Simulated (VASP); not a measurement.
BiSbP2:

```
Sb Bi P
1.0
     3.14160    0.00000    0.00000
    -1.57080    2.72070    0.00000
     0.00000    0.00000   11.34657
Sb Bi P
1 1 2
Direct
  0.00000 0.00000 0.50000
  0.00000 0.00000 0.00000
  0.00000 0.00000 0.25604
  0.00000 0.00000 0.74396
```

The cell was generated, and may not be a known phase.

| Quantity | Value |
| --- | --- |
| Program | VASP 6.6.1 |
| Task | relaxation of cell and atoms |
| Functional | PBE |
| Potentials or basis | VASP PAW PBE potentials, release 64 (Sb, Bi_d, P) |
| Cutoff | 600 eV |
| k mesh | 18 × 18 × 4 |
| Occupations | gaussian, width 0.1 eV |
| Spin | no spin polarisation |

At the start: pressure 0.6 GPa; volume 24.25 Å³/atom.

Where does the relaxation end?

Over 14 steps the energy falls by 3.0 meV/atom and the volume is 24.53 Å³/atom (+1.2 %); space group P6/mmm (No. 191, to 0.1 Å) before and after.

Step by step:
```csv
step,energy change (eV),largest force (eV/Å),pressure (GPa),volume (Å³)
1,0.0000,0.0613,0.64,96.98
2,-0.0111,0.0316,-0.19,98.35
3,-0.0113,0.0260,-0.34,98.60
4,-0.0118,0.0086,0.08,98.01
5,-0.0120,0.0145,-0.06,98.20
6,-0.0120,0.0151,-0.06,98.21
7,-0.0121,0.0120,-0.01,98.10
8,-0.0121,0.0106,0.02,98.06
9,-0.0121,0.0108,0.03,98.07
10,-0.0121,0.0112,0.02,98.08
11,-0.0121,0.0116,0.02,98.09
12,-0.0121,0.0118,0.03,98.09
13,-0.0121,0.0121,0.02,98.10
14,-0.0121,0.0078,0.01,98.11
```

Final structure:
```cif
data_structure
_symmetry_space_group_name_H-M 'P 1'
_symmetry_Int_Tables_number 1
_cell_length_a 3.1754
_cell_length_b 3.1754
_cell_length_c 11.2357
_cell_angle_alpha 90.000
_cell_angle_beta 90.000
_cell_angle_gamma 120.000
_cell_volume 98.11
loop_
_atom_site_label
_atom_site_type_symbol
_atom_site_fract_x
_atom_site_fract_y
_atom_site_fract_z
_atom_site_occupancy
Sb1 Sb 0.00000 0.00000 0.50000 1
Bi1 Bi 0.00000 0.00000 0.00000 1
P1 P 0.00000 0.00000 0.25658 1
P2 P 0.00000 0.00000 0.74342 1
```

Caveat: the highest band isn't always empty, so the run may have too few bands.

Time and hardware: the PBE cell relaxation behind this (4 atoms in its input) needed 13 min of wall time on one MPI rank of Intel Xeon 6975P-C (Granite Rapids). The command was `mpirun -np 1 vasp_std > vasp.out`. The host was shared with other jobs.

Refining the calculation:

There is a warning in the output of the VASP run above:

```
Your highest band is occupied at some k-points! Unless you are
performing a calculation for an insulator or semiconductor, without
unoccupied bands, you have included TOO FEW BANDS!! Please increase
the parameter NBANDS in file INCAR to ensure that the highest band
is unoccupied at all k-points. It is always recommended to include
a few unoccupied bands to accelerate the convergence of
molecular-dynamics runs (even for insulators or semiconductors),
since the presence of unoccupied bands improves wavefunction
prediction and helps to suppress 'band-crossings'.
```

With 19 bands the highest one wasn't always empty. A run without an empty band can't tell whether further states should be occupied, and if they should, its results are off.

So the calculation was run again with this line in the INCAR, and nothing else changed:

```
NBANDS = 27
```

The warning no longer appears.

|  | first run | second run |
| --- | --- | --- |
| relaxed volume per atom (Å³) | 24.53 | 24.52 |
| relaxed length of the first cell vector (Å) | 3.175 | 3.175 |
| relaxed length of the third cell vector (Å) | 11.236 | 11.234 |

Here the values hardly move, which could only be known by checking.

Both runs used VASP 6.6.1, the later one in a build with local bug fixes. The second took 21 min on one core of an Intel Xeon 6975P-C, on a shared host.
